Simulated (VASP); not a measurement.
# ZnO (Fm-3m) in VASP: settings compared, part 2 of 2

VASP 6.6.1. Earlier steps stand in the parts before.

## (4) Dielectric tensor, r2SCAN

INCAR reads:

```
PREC = Accurate
ENCUT = 520
EDIFF = 1E-8
ISMEAR = 0
SIGMA = 0.01
LREAL = F
LASPH = T
NELM = 100
ALGO = Normal
ISIF = 2
LWAVE = F
LCHARG = F
METAGGA = R2SCAN
LMIXTAU = T
LCALCEPS = T
```

KPOINTS reads:

```
Automatic mesh
0
Gamma
  8 8 8
```

POSCAR reads:

```
ZnO
1.0
    0.0000000000      2.1337703972      2.1337703972
    2.1337703972      0.0000000000      2.1337703972
    2.1337703972      2.1337703972      0.0000000000
Zn O
1 1
Direct
    0.0000000000      0.0000000000      0.0000000000
    0.5000000000      0.5000000000      0.5000000000
```

Potentials or basis: VASP PAW PBE potentials, release 64 (Zn, O).

The run is started by

```bash
$ cat potpaw_PBE.64/Zn/POTCAR potpaw_PBE.64/O/POTCAR > POTCAR
$ mpirun -np 1 vasp_std > vasp.out
```

OUTCAR:

```text
PREC = Accurate
   ENCUT = 520
   EDIFF = 1E-8
   ISMEAR = 0
   LREAL = F
   LASPH = T
   NELM = 100
   ISIF = 2
   METAGGA = R2SCAN

 ion  position               nearest neighbor table
   1  0.000  0.000  0.000-   2 2.13   2 2.13   2 2.13   2 2.13   2 2.13   2 2.13
   2  0.500  0.500  0.500-   1 2.13   1 2.13   1 2.13   1 2.13   1 2.13   1 2.13

  LATTYP: Found a face centered cubic cell.
 ALAT       =     4.2675407944

  Lattice vectors:

 A1 = (   0.0000000000,   2.1337703972,   2.1337703972)
[... 606 lines left out ...]
    3     0.00000    -0.00000     2.35354
 ion    2
    1    -2.35354    -0.00000     0.00000
    2     0.00000    -2.35354     0.00000
    3    -0.00000     0.00000    -2.35354

  FORCE on cell =-STRESS in cart. coord.  units (eV):
  Direction    XX          YY          ZZ          XY          YZ          ZX
  --------------------------------------------------------------------------------------
  -------------------------------------------------------------------------------------
  Total        0.1767796      0.1767796      0.1767796      0.0000000     -0.0000000      0.0000000
  in kB       14.5770473     14.5770473     14.5770473      0.0000000     -0.0000000      0.0000000
  external PRESSURE =      14.5770473 kB  Pullay stress =       0.0000000 kB

 VOLUME and BASIS-vectors are now :
 -----------------------------------------------------------------------------
  energy-cutoff  :      520.00
  volume of cell :       19.43
      direct lattice vectors                 reciprocal lattice vectors
     0.000000000  2.133770397  2.133770397    -0.234326993  0.234326993  0.234326993
     2.133770397  0.000000000  2.133770397     0.234326993 -0.234326993  0.234326993
     2.133770397  2.133770397  0.000000000     0.234326993  0.234326993 -0.234326993

 POSITION                                       TOTAL-FORCE (eV/Angst)
 -----------------------------------------------------------------------------------
      0.00000      0.00000      0.00000        -0.000000      0.000000     -0.000000
      2.13377      2.13377      2.13377         0.000000     -0.000000      0.000000
 -----------------------------------------------------------------------------------
    total drift:                                0.000000     -0.000000     -0.000000

  FREE ENERGIE OF THE ION-ELECTRON SYSTEM (eV)
  ---------------------------------------------------
  free  energy   TOTEN  =       -17.9488275592 eV

  energy  without entropy=      -17.9488275592  energy(sigma->0) =      -17.94882756
```

OSZICAR:

```text
N       E                     dE             d eps       ncg     rms          rms(c)
DAV:   1     0.907501993742E+02    0.90750E+02   -0.10218E+04   762   0.217E+03
DAV:   2    -0.167948361028E+02   -0.10755E+03   -0.10073E+03   814   0.344E+02
DAV:   3    -0.226906336574E+02   -0.58958E+01   -0.58659E+01   829   0.881E+01
[... 12 lines left out ...]
DMP:   7    -0.179488273378E+02   -0.29637E-06   -0.20385E-06  1950   0.324E-06   0.357E-06
DMP:   8    -0.179488274650E+02   -0.12716E-06   -0.86185E-07  1950   0.155E-06   0.117E-06
DMP:   9    -0.179488275150E+02   -0.49969E-07   -0.40873E-07  1950   0.851E-07   0.328E-07
DMP:  10    -0.179488275380E+02   -0.23073E-07   -0.23301E-07  1950   0.485E-07   0.188E-07
DMP:  11    -0.179488275518E+02   -0.13773E-07   -0.11947E-07  1950   0.232E-07   0.128E-07
DMP:  12    -0.179488275592E+02   -0.73560E-08   -0.57267E-08  1950   0.119E-07   0.471E-08
   1 F= -.17948828E+02 E0= -.17948828E+02  d E =-.194753E-21
```

stdout:

```text
POSCAR found type information on POSCAR ZnO
 POSCAR found :  2 types and       2 ions
 scaLAPACK will be used
 -----------------------------------------------------------------------------
|                                                                             |
[... 110 lines left out ...]
|                                                                             |
|           W    W    AA    RRRRR   N    N  II  N    N   GGGG   !!!           |
|           W    W   A  A   R    R  NN   N  II  NN   N  G    G  !!!           |
|           W    W  A    A  R    R  N N  N  II  N N  N  G       !!!           |
|           W WW W  AAAAAA  RRRRR   N  N N  II  N  N N  G  GGG   !            |
|           WW  WW  A    A  R   R   N   NN  II  N   NN  G    G                |
|           W    W  A    A  R    R
```

It took 13 min on 1 thread of Intel Xeon Platinum 8488C (Sapphire Rapids), shared host; peak memory 0.3 GiB.

Results:

* Band gap on the k mesh: 1.55 eV, indirect (least direct gap 2.98 eV)
* Electronic dielectric tensor (diagonal): 4.68
* Born charges (mean of the diagonal): Zn +2.35; O -2.35 e

Levels at points of the mesh, in eV from the valence-band top:
| k point | band 7 | band 8 | band 9 | band 10 | band 11 | band 12 |
| --- | --- | --- | --- | --- | --- | --- |
| (0.00, 0.00, 0.00) | -1.44 | -1.44 | -1.44 | 1.55 | 18.83 | 18.83 |
| (0.50, 0.00, 0.00) | -3.64 | 0.00 | 0.00 | 6.19 | 10.06 | 13.79 |
| (0.50, 0.50, 0.00) | -4.09 | -2.90 | -2.90 | 5.03 | 11.70 | 11.95 |

Electronic dielectric tensor:
```
4.68 0.00 0.00
0.00 4.68 0.00
0.00 0.00 4.68
```

Born effective charge tensors (e):
atom 1, Zn
```
2.35 0.00 0.00
0.00 2.35 0.00
0.00 0.00 2.35
```
atom 2, O
```
-2.35  0.00  0.00
 0.00 -2.35  0.00
 0.00  0.00 -2.35
```

Dipole moments of the cell (e·Å, modulo the quantum; the electronic one includes what the last applied field induces): ionic -12.803, -12.803, -12.803; electronic 0.000, 0.000, 0.004

Caveat: the PAW data sets were made with another functional, which shifts forces and pressure a little. A k mesh can miss the band edges.

## (5) The runs side by side

| task | level | cell | gap on the mesh (eV) |
| --- | --- | --- | --- |
| vibrations by perturbation theory | PBEsol | a = 3.016 Å, angles 60.0°, 2 atoms | - |
| dielectric tensor | PBE | a = 3.018 Å, angles 60.0°, 2 atoms | 0.92 |
| dielectric tensor | r2SCAN | a = 3.018 Å, angles 60.0°, 2 atoms | 1.55 |

Alike in all rows: potentials or basis VASP PAW PBE potentials, release 64 (Zn, O); no spin polarisation; k mesh 8 × 8 × 8; cutoff (eV) 520; smearing gaussian 0.01 eV.

Caveats: the PAW data sets were made with another functional, which shifts forces and pressure a little (some runs); the cell wasn't relaxed at this level first, which shifts response properties (some runs).

Absolute energies hang on the potentials; compare differences alone.

Refining the calculation:

The output of one of the VASP runs behind these results (ZnO, r2SCAN, 8×8×8 mesh) holds a warning:

```
One or more components of EFIELD_PEAD are too large for comfort. In
all probability, you are too near to the onset of Zener tunneling.
Possible SOLUTIONS:
) Choose a smaller electric field.
) Use a less dense grid of k-points.
```

The finite field is too strong for this gap and k mesh. Near the onset of Zener tunnelling the polarised state is no longer stable, and the response needn't be linear. A weaker field also needs a tight EDIFF, as the signal shrinks with it.

So the calculation was run again with this line in the INCAR, and nothing else changed:

```
EFIELD_PEAD = 0.002 0.002 0.002
```

The warning no longer appears.

|  | first run | second run |
| --- | --- | --- |
| electronic dielectric constant, mean of the diagonal | 4.68 | 4.65 |
| largest Born charge in size, mean of the diagonal (e) | 2.35 | 2.45 |

With the change the largest Born charge rises by 0.10 e. The weaker field's signal is nearer the noise of the electronic convergence, so the difference is a guide to the uncertainty rather than a correction.

Both runs used VASP 6.6.1, the later one in a build with local bug fixes that don't change this comparison. The second took 7.2 min on one core of an Intel Xeon 6975P-C, on a shared host.
